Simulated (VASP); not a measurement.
# BaTiO3: the band gap up a ladder of functionals, part 3 of 7

Aim: the band gap of BaTiO3 at many levels of theory on one cell, with the cost of each. The start is a cell from a database of measured crystal structures.

VASP 6.6.1, plane waves and PAW; the level of theory is named at each step.

So far, least gap on mesh and path (eV): step 2 (bands, level LDA, k 4×4×4) 1.63; step 3 (bands, level PBEsol, k 4×4×4) 1.68; step 4 (bands, level PBE, k 4×4×4) 1.72; step 5 (bands, level r2SCAN, k 4×4×4) 2.11.

## Step 6: Bands with TB-mBJ, k 4×4×4

This step: TB-mBJ; plane waves and PAW (Ba_sv, Ti_sv, O) (VASP 6.6.1).

TB-mBJ is a local potential fitted to gaps: it costs far less than a hybrid but gives no energy.

INCAR reads:

```
SYSTEM = BaTiO3
PREC = Accurate
ENCUT = 520
EDIFF = 1E-06
NELM = 150
ISMEAR = 0
SIGMA = 0.02
LREAL = .FALSE.
ALGO = Normal
METAGGA = MBJ
LASPH = .TRUE.
NBANDS = 35
LORBIT = 11
LWAVE = .FALSE.
LCHARG = .FALSE.
KPAR = 8
```

POSCAR reads:

```
BaTiO3
1.0
    4.0060000000      0.0000000000      0.0000000000
    0.0000000000      4.0060000000      0.0000000000
    0.0000000000      0.0000000000      4.0060000000
Ba Ti O
1 1 3
Direct
    0.5000000000      0.5000000000      0.5000000000
    0.0000000000      0.0000000000      0.0000000000
    0.5000000000      0.0000000000      0.0000000000
    0.0000000000      0.5000000000      0.0000000000
    0.0000000000      0.0000000000      0.5000000000
```

KPOINTS reads:

```
Automatic mesh
0
Gamma
4 4 4
0 0 0
```

KPOINTS_OPT reads:

```
Line mode
16
Line-mode
Reciprocal
  0.00000000   0.00000000   0.00000000 GAMMA
  0.00000000   0.50000000   0.00000000 X

  0.00000000   0.50000000   0.00000000 X
  0.50000000   0.50000000   0.00000000 M

  0.50000000   0.50000000   0.00000000 M
  0.00000000   0.00000000   0.00000000 GAMMA

  0.00000000   0.00000000   0.00000000 GAMMA
  0.50000000   0.50000000   0.50000000 R

  0.50000000   0.50000000   0.50000000 R
  0.00000000   0.50000000   0.00000000 X

  0.50000000   0.50000000   0.00000000 M
  0.50000000   0.50000000   0.50000000 R
```

The projector-augmented-wave data sets are Ba_sv, Ti_sv and O (PBE family, release 64).

Run with:

```
$ mpirun -np 8 vasp_std
```

Numbers of over 12 decimals in the logs are rounded to 6 here.

Log:

```text
[... set-up lines as in an earlier step ...]
 entering main loop
       N       E                     dE             d eps       ncg     rms          rms(c)
DAV:   1     0.883677294033E+03    0.88368E+03   -0.18990E+04   700   0.120E+03
DAV:   2     0.480582119096E+03   -0.40310E+03   -0.37504E+03   749   0.345E+02
DAV:   3     0.441014962546E+03   -0.39567E+02   -0.38780E+02   873   0.112E+02
DAV:   4     0.439054293949E+03   -0.19607E+01   -0.19496E+01  1034   0.220E+01
[...]
DAV:   8     0.451291103100E+03    0.84181E+01   -0.89709E+00   853   0.243E+01    0.443E+00
DAV:   9     0.449880077857E+03   -0.14110E+01   -0.24555E+00   784   0.116E+01    0.705E+00
DAV:  10     0.453995497381E+03    0.41154E+01   -0.76119E+00   761   0.225E+01    0.301E+00
[... 130 further cycles ...]
DAV: 141     0.452786774339E+03    0.47761E+00   -0.65716E-02   753   0.191E+00    0.203E+00
DAV: 142     0.453203711379E+03    0.41694E+00   -0.78157E-02   743   0.179E+00    0.189E+00
DAV: 143     0.453330494932E+03    0.12678E+00   -0.10841E+00   717   0.493E+00    0.203E+00
DAV: 144     0.447068117695E+03   -0.62624E+01   -0.33076E+01   883   0.409E+01    0.906E+00
[...]
DAV: 148     0.456108485198E+03    0.94066E+01   -0.65221E+01   727   0.585E+01    0.893E+00
DAV: 149     0.445557041752E+03   -0.10551E+02   -0.57265E+01   700   0.538E+01    0.818E+00
DAV: 150     0.458740484409E+03    0.13183E+02   -0.45602E+01   716   0.477E+01
 -----------------------------------------------------------------------------
|                                                                             |
|           W    W    AA    RRRRR   N    N  II  N    N   GGGG   !!!           |
|           W    W   A  A   R    R  NN   N  II  NN   N  G    G  !!!           |
|           W    W  A    A  R    R  N N  N  II  N N  N  G       !!!           |
|           W WW W  AAAAAA  RRRRR   N  N N  II  N  N N  G  GGG   !            |
|           WW  WW  A    A  R   R   N   NN  II  N   NN  G    G                |
|           W    W  A    A  R    R  N    N  II  N    N   GGGG   !!!           |
|                                                                             |
|     The electronic self-consistency was not achieved in the given           |
|     number of steps (NELM). The forces and other quantities evaluated       |
|     might not be reliable so examine the results carefully. If you find     |
|     spurious results, we suggest increasing NELM, if you were close to      |
|     convergence or switching to a different ALGO or adjusting the           |
|     density mixing parameters otherwise.                                    |
|                                                                             |
 -----------------------------------------------------------------------------

   1 F= 0.45874048E+03 E0= 0.45874048E+03  d E =-.173506E-17
 Start KPOINTS_OPT (optional k-point list driver)
k-point batch [1-10\96]
       N       E                     dE             ncg
DAV:   1     0.179792009920E+04   -0.40348E+02      700
DAV:   2    -0.230489890533E+04   -0.41028E+04      788
DAV:   3    -0.274003175716E+04   -0.43513E+03      941
DAV:   4    -0.275524279974E+04   -0.15211E+02      880
DAV:   5    -0.275552975026E+04   -0.28695E+00      805
DAV:   6    -0.275553553727E+04   -0.57870E-02      868
DAV:   7    -0.275553573290E+04   -0.19563E-03      898
DAV:   8    -0.275553574143E+04   -0.85276E-05      737
DAV:   9    -0.275553574186E+04   -0.42761E-06      693
[...]
k-point batch [91-96\96]
       N       E                     dE             ncg
DAV:   1     0.660964608546E+04   -0.79831E+04      420
DAV:   2     0.414061752813E+04   -0.24690E+04      476
DAV:   3     0.388192305192E+04   -0.25869E+03      593
DAV:   4     0.387256136198E+04   -0.93617E+01      544
DAV:   5     0.387233187087E+04   -0.22949E+00      589
DAV:   6     0.387232692817E+04   -0.49427E-02      517
DAV:   7     0.387232680429E+04   -0.12388E-03      568
DAV:   8     0.387232679968E+04   -0.46107E-05      474
DAV:   9     0.387232679947E+04   -0.20612E-06      408
```

Elapsed: 2.7 min, on 8 MPI ranks of AMD EPYC 7R43, shared host; peak memory 1.5 GiB.

From OUTCAR (step 6):

```text
 k-point     1 :       0.0000    0.0000    0.0000
  band No.  band energies     occupation
    ...
     16       5.1040      2.00000
     17       5.1040      2.00000
     18       5.8887      2.00000
     19       5.8887      2.00000
     20       5.8887      2.00000
     21       6.7425      0.00000
     22       6.7425      0.00000
     23       6.7425      0.00000
     24       8.0049      0.00000
     25       8.0056      0.00000
    ...

  Total      123.0429264    123.0429264    123.0429264      0.0000000      0.0000000     -0.0000000
  in kB     3066.4394900   3066.4394900   3066.4394900      0.0000000      0.0000000     -0.0000000
  external PRESSURE =    3066.4394900 kB  Pullay stress =       0.0000000 kB

  FREE ENERGIE OF THE ION-ELECTRON SYSTEM (eV)
  ---------------------------------------------------
  free  energy   TOTEN  =       458.7404844094 eV

  energy  without entropy=      458.7404844094  energy(sigma->0) =      458.74048441

[... 9 parts as in an earlier step ...]

[... 11 further parts left out ...]
[key lines of the parts left out:]
E-fermi :   6.3232
```

The electronic loop ended without reaching EDIFF, so its numbers are not used.

## Step 7: Bands with AM05, k 4×4×4

This step: AM05; plane waves and PAW (Ba_sv, Ti_sv, O) (VASP 6.6.1).

AM05 is built from the electron gas and the surface model, and does well on lattice constants.

INCAR reads:

```
SYSTEM = BaTiO3
PREC = Accurate
ENCUT = 520
EDIFF = 1E-06
NELM = 100
ISMEAR = 0
SIGMA = 0.02
LREAL = .FALSE.
ALGO = Normal
GGA = AM
NBANDS = 35
LASPH = .TRUE.
LORBIT = 11
LWAVE = .FALSE.
LCHARG = .FALSE.
KPAR = 8
```

POSCAR is that of step 6.

KPOINTS is that of step 6.

KPOINTS_OPT is that of step 6.

Run with:

```
$ mpirun -np 8 vasp_std
```

Log:

```text
[... set-up lines as in an earlier step ...]
 entering main loop
       N       E                     dE             d eps       ncg     rms          rms(c)
DAV:   1     0.392320932146E+03    0.39232E+03   -0.19244E+04   700   0.121E+03
DAV:   2    -0.108689904997E+02   -0.40319E+03   -0.37301E+03   773   0.347E+02
DAV:   3    -0.492513756177E+02   -0.38382E+02   -0.37697E+02   862   0.112E+02
DAV:   4    -0.509818753467E+02   -0.17305E+01   -0.17242E+01  1021   0.206E+01
[...]
DAV:  13    -0.407427978363E+02    0.45623E-04   -0.28869E-04   851   0.150E-01    0.228E-02
DAV:  14    -0.407427975957E+02    0.24052E-06   -0.27515E-05   836   0.445E-02    0.626E-03
DAV:  15    -0.407427972125E+02    0.38325E-06   -0.41186E-06   840   0.180E-02
   1 F= -.40742797E+02 E0= -.40742797E+02  d E =-.325886E-66
 Start KPOINTS_OPT (optional k-point list driver)
k-point batch [1-10\96]
       N       E                     dE             ncg
DAV:   1     0.128487996988E+03   -0.17098E+04      700
DAV:   2    -0.356522161240E+04   -0.36937E+04      767
DAV:   3    -0.391202278798E+04   -0.34680E+03      871
DAV:   4    -0.392385006178E+04   -0.11827E+02     1016
DAV:   5    -0.392409952696E+04   -0.24947E+00      805
DAV:   6    -0.392410431947E+04   -0.47925E-02      897
DAV:   7    -0.392410445669E+04   -0.13722E-03      829
DAV:   8    -0.392410446139E+04   -0.46964E-05      782
DAV:   9    -0.392410446156E+04   -0.17525E-06      629
[...]
k-point batch [91-96\96]
       N       E                     dE             ncg
DAV:   1     0.563651261606E+04   -0.89563E+04      420
DAV:   2     0.338078307702E+04   -0.22557E+04      436
DAV:   3     0.316154904904E+04   -0.21923E+03      574
DAV:   4     0.315357103405E+04   -0.79780E+01      600
DAV:   5     0.315341959655E+04   -0.15144E+00      496
DAV:   6     0.315341565877E+04   -0.39378E-02      538
DAV:   7     0.315341555646E+04   -0.10231E-03      552
DAV:   8     0.315341555455E+04   -0.19031E-05      431
DAV:   9     0.315341555448E+04   -0.76151E-07      360
```

Elapsed: 34 s, on 8 MPI ranks; peak memory 1.4 GiB.

From OUTCAR (step 7):

```text
  Total       -0.8196369     -0.8196369     -0.8196369      0.0000000      0.0000000     -0.0000000
  in kB      -20.4267479    -20.4267479    -20.4267479      0.0000000      0.0000000     -0.0000000
  external PRESSURE =     -20.4267479 kB  Pullay stress =       0.0000000 kB

  FREE ENERGIE OF THE ION-ELECTRON SYSTEM (eV)
  ---------------------------------------------------
  free  energy   TOTEN  =       -40.7427972125 eV

  energy  without entropy=      -40.7427972125  energy(sigma->0) =      -40.74279721

[... 3 parts as in an earlier step ...]

[... 1 further part left out ...]
[key lines of the parts left out:]
E-fermi :   3.9737
```

At this level the cell is under a tension of 2.0 GPa, so at these settings it is away from equilibrium.

The electronic bands at the labelled points (eV, zero at the valence-band top; v1 is the highest filled band, c1 the lowest empty one):

| point | v4 | v3 | v2 | v1 | c1 | c2 | c3 | c4 |
| --- | --- | --- | --- | --- | --- | --- | --- | --- |
| Γ | -1.10 | -0.15 | -0.15 | -0.15 | 1.68 | 1.68 | 1.68 | 3.89 |
| 0.47 of the way | -1.52 | -1.17 | -0.45 | -0.45 | 1.75 | 2.57 | 2.57 | 3.89 |
| X | -1.85 | -1.85 | -0.72 | -0.72 | 1.84 | 3.45 | 3.45 | 3.89 |
| 0.53 of the way | -1.36 | -1.35 | -1.12 | -0.45 | 2.80 | 3.45 | 3.59 | 4.59 |
| M | -1.74 | -0.88 | -0.88 | -0.09 | 3.45 | 3.45 | 3.87 | 4.74 |
| 0.47 of the way | -1.53 | -1.04 | -1.01 | -0.47 | 2.71 | 2.84 | 3.09 | 4.49 |
| Γ | -1.10 | -0.15 | -0.15 | -0.15 | 1.68 | 1.68 | 1.68 | 3.89 |
| 0.47 of the way | -2.34 | -0.73 | -0.73 | -0.64 | 2.98 | 3.00 | 3.00 | 5.70 |
| R | -2.43 | 0.00 | 0.00 | 0.00 | 4.12 | 4.12 | 4.12 | 6.66 |
| 0.47 of the way | -2.27 | -0.86 | -0.57 | -0.43 | 3.33 | 3.70 | 3.71 | 6.01 |
| X | -1.85 | -1.85 | -0.72 | -0.72 | 1.84 | 3.45 | 3.45 | 3.89 |
| jump to M | -1.74 | -0.88 | -0.88 | -0.09 | 3.45 | 3.45 | 3.87 | 4.74 |
| 0.47 of the way | -2.53 | -0.58 | -0.58 | -0.05 | 3.73 | 3.73 | 3.98 | 6.03 |
| R | -2.43 | 0.00 | 0.00 | 0.00 | 4.12 | 4.12 | 4.12 | 6.66 |

Of the projections kept (Ba, Ti, O), the largest for each band there; the rest of the weight can lie on other orbitals:

```csv
point,v4,v3,v2,v1,c1,c2,c3,c4
Γ,O 1.00,O 0.95,O 0.95,O 0.95,Ti 0.97,Ti 0.97,Ti 0.97,Ti 0.95
X,O 0.70,O 0.70,O 0.93,O 0.93,Ti 1.00,Ti 0.80,Ti 0.80,Ti 0.95
M,O 0.86,O 0.88,O 0.88,O 0.97,Ti 0.82,Ti 0.82,Ti 0.86,Ti 0.88
Γ,O 1.00,O 0.95,O 0.95,O 0.95,Ti 0.97,Ti 0.97,Ti 0.97,Ti 0.95
R,O 0.57,O 1.00,O 1.00,O 1.00,Ti 0.82,Ti 0.82,Ti 0.82,Ba 0.84
X,O 0.70,O 0.70,O 0.93,O 0.93,Ti 1.00,Ti 0.80,Ti 0.80,Ti 0.95
```

The gap is 1.67 eV, indirect, from R to Γ. Against LDA that is +0.05 eV; the cost is about the same.

## Step 8: Starting orbitals for the hybrid

This step: PBE; plane waves and PAW (Ba_sv, Ti_sv, O) (VASP 6.6.1).

A hybrid converges badly from random orbitals, so a cheap semilocal run writes a WAVECAR on the same mesh first.

INCAR reads:

```
SYSTEM = BaTiO3
PREC = Accurate
ENCUT = 520
EDIFF = 1E-05
NELM = 100
ISMEAR = 0
SIGMA = 0.02
LREAL = .FALSE.
ALGO = Normal
GGA = PE
NBANDS = 26
LASPH = .TRUE.
LORBIT = 11
LWAVE = .TRUE.
LCHARG = .FALSE.
KPAR = 8
```

POSCAR is that of step 7.

KPOINTS is that of step 7.

Run with:

```
$ mpirun -np 8 vasp_std
```

Log:

```text
[... set-up lines as in an earlier step ...]
 entering main loop
       N       E                     dE             d eps       ncg     rms          rms(c)
DAV:   1     0.440463350329E+03    0.44046E+03   -0.20422E+04   528   0.162E+03
DAV:   2    -0.776429187765E+01   -0.44823E+03   -0.43253E+03   620   0.442E+02
DAV:   3    -0.488237202006E+02   -0.41059E+02   -0.40737E+02   614   0.139E+02
DAV:   4    -0.509607408763E+02   -0.21370E+01   -0.21343E+01   808   0.288E+01
DAV:   5    -0.509935937637E+02   -0.32853E-01   -0.32837E-01   680   0.338E+00    0.228E+01
DAV:   6    -0.400682572330E+02    0.10925E+02   -0.66683E+01   726   0.704E+01    0.975E+00
DAV:   7    -0.400884816459E+02   -0.20224E-01   -0.10279E+01   662   0.230E+01    0.638E+00
DAV:   8    -0.399369260915E+02    0.15156E+00   -0.88579E-01   602   0.849E+00    0.286E+00
DAV:   9    -0.399628877329E+02   -0.25962E-01   -0.24487E-01   700   0.343E+00    0.108E+00
DAV:  10    -0.399574081085E+02    0.54796E-02   -0.53156E-02   620   0.211E+00    0.612E-01
DAV:  11    -0.399537247848E+02    0.36833E-02   -0.15743E-02   644   0.122E+00    0.102E-01
DAV:  12    -0.399538021815E+02   -0.77397E-04   -0.33534E-03   624   0.591E-01    0.126E-01
DAV:  13    -0.399535994920E+02    0.20269E-03   -0.56934E-04   668   0.195E-01    0.208E-02
DAV:  14    -0.399536065490E+02   -0.70571E-05   -0.64301E-05   604   0.613E-02
   1 F= -.39953607E+02 E0= -.39953607E+02  d E =-.920631E-95
 writing wavefunctions
```

Elapsed: 7.2 s, on 8 MPI ranks; peak memory 1.2 GiB; 51 s of CPU time.

Parts of OUTCAR (step 8):

```text
   k-points           NKPTS =     10   k-points in BZ     NKDIM =     10   number of bands    NBANDS=     26

   NELECT =      40.0000    total number of electrons

 E-fermi :   4.1092

 k-point     1 :       0.0000    0.0000    0.0000
  band No.  band energies     occupation
    ...
     16       2.7310      2.00000
     17       2.7310      2.00000
     18       3.6695      2.00000
     19       3.6695      2.00000
     20       3.6695      2.00000
     21       5.5355      0.00000
     22       5.5355      0.00000
     23       5.5355      0.00000
     24       7.6770      0.00000
     25       7.6770      0.00000
    ...

  Total        1.4428981      1.4428981      1.4428981     -0.0000000      0.0000000     -0.0000000
  in kB       35.9594796     35.9594796     35.9594796     -0.0000000      0.0000000     -0.0000000
  external PRESSURE =      35.9594796 kB  Pullay stress =       0.0000000 kB

  FREE ENERGIE OF THE ION-ELECTRON SYSTEM (eV)
  ---------------------------------------------------
  free  energy   TOTEN  =       -39.9536065490 eV

  energy  without entropy=      -39.9536065490  energy(sigma->0) =      -39.95360655

[... 8 parts as in an earlier step ...]

[... 9 further parts left out ...]
```

The gap is read at the computed k points alone, so it is an upper bound if they miss the band edges. At this level the cell is under a pressure of 3.6 GPa, so at these settings it is away from equilibrium.

A gap read on the k-mesh alone can miss the band edges.

This step gave:

- SCF cycles: 14
- bands: 26
- free energy (TOTEN): -39.95 eV
- Fermi energy: 4.109 eV
- pressure: 3.596 GPa
- gap on the k-mesh: 1.717 eV
- least direct gap on the k-mesh: 1.866 eV

## Mending the failed run

The band run in step 6 didn't reach self-consistency in the 150 steps that NELM allowed. Late in its longest cycle it stood at:

```text
DAV: 148     0.456108485198E+03    0.94066E+01   -0.65221E+01   727   0.585E+01    0.893E+00
DAV: 149     0.445557041752E+03   -0.10551E+02   -0.57265E+01   700   0.538E+01    0.818E+00
DAV: 150     0.458740484409E+03    0.13183E+02   -0.45602E+01   716   0.477E+01
```

VASP says so:

```text
 -----------------------------------------------------------------------------
|                                                                             |
|           W    W    AA    RRRRR   N    N  II  N    N   GGGG   !!!           |
|           W    W   A  A   R    R  NN   N  II  NN   N  G    G  !!!           |
|           W    W  A    A  R    R  N N  N  II  N N  N  G       !!!           |
|           W WW W  AAAAAA  RRRRR   N  N N  II  N  N N  G  GGG   !            |
|           WW  WW  A    A  R   R   N   NN  II  N   NN  G    G                |
|           W    W  A    A  R    R  N    N  II  N    N   GGGG   !!!           |
|                                                                             |
|     The electronic self-consistency was not achieved in the given           |
|     number of steps (NELM). The forces and other quantities evaluated       |
|     might not be reliable so examine the results carefully. If you find     |
|     spurious results, we suggest increasing NELM, if you were close to      |
|     convergence or switching to a different ALGO or adjusting the           |
|     density mixing parameters otherwise.                                    |
|                                                                             |
 -----------------------------------------------------------------------------
```

The new tries, beside the failed run:

| run | outcome | wall time |
| --- | --- | --- |
| first run | not converged after 150 cycles | 2.7 min |
| the same settings | not converged after 150 cycles | 2 min |
| gentler mixing of the density and more electronic steps | not converged after 500 cycles | 6.3 min |
| the data sets Ba_sv_GW + Ti_sv_GW + O_GW at 520 eV and more electronic steps | converged after 51 cycles | 74 s |

The first run was on 8 MPI ranks of AMD EPYC 7R43 (Zen 3), shared host. The new runs used another build of VASP 6.6.1, on 8 MPI ranks of AMD EPYC (Zen 5) in a virtual machine, shared host. The input that worked differs from the first in these lines:

```diff
-NELM = 150
+NELM = 300
-NBANDS = 35
```

Started by `mpirun -np 8 vasp_std`, it ends with:

```text
DAV:  49     0.450663339730E+03    0.48553E-04   -0.73516E-09   264   0.214E-03    0.160E-04
DAV:  50     0.450663360334E+03    0.20603E-04   -0.70982E-09   264   0.152E-03    0.117E-04
DAV:  51     0.450663360458E+03    0.12429E-06   -0.41057E-09   264   0.152E-03
   1 F= 0.45066336E+03 E0= 0.45066336E+03  d E =-.926788E-12
```

Among its results: gap 2.483 eV. The run that converged has the data sets Ba_sv_GW, Ti_sv_GW and O_GW in place of Ba_sv, Ti_sv and O. Gentler mixing on the first data sets didn't help. The new run's energies have another zero than those of runs on the first data sets.

(Part 3 of 7 ends here.)

[Lines on the potential files, build, host, timing and source positions are cut from VASP's logs without a mark.]

[Logs are printed without paths, hosts, clocks, repeated set-up lines and the standing remarks that a program may print on its own settings, such as how far it seeks lower states.]

[Hosts, paths, dates, database ids (printed as entryN), source tags and the programs' standing remarks are cut or masked in the printed files.]
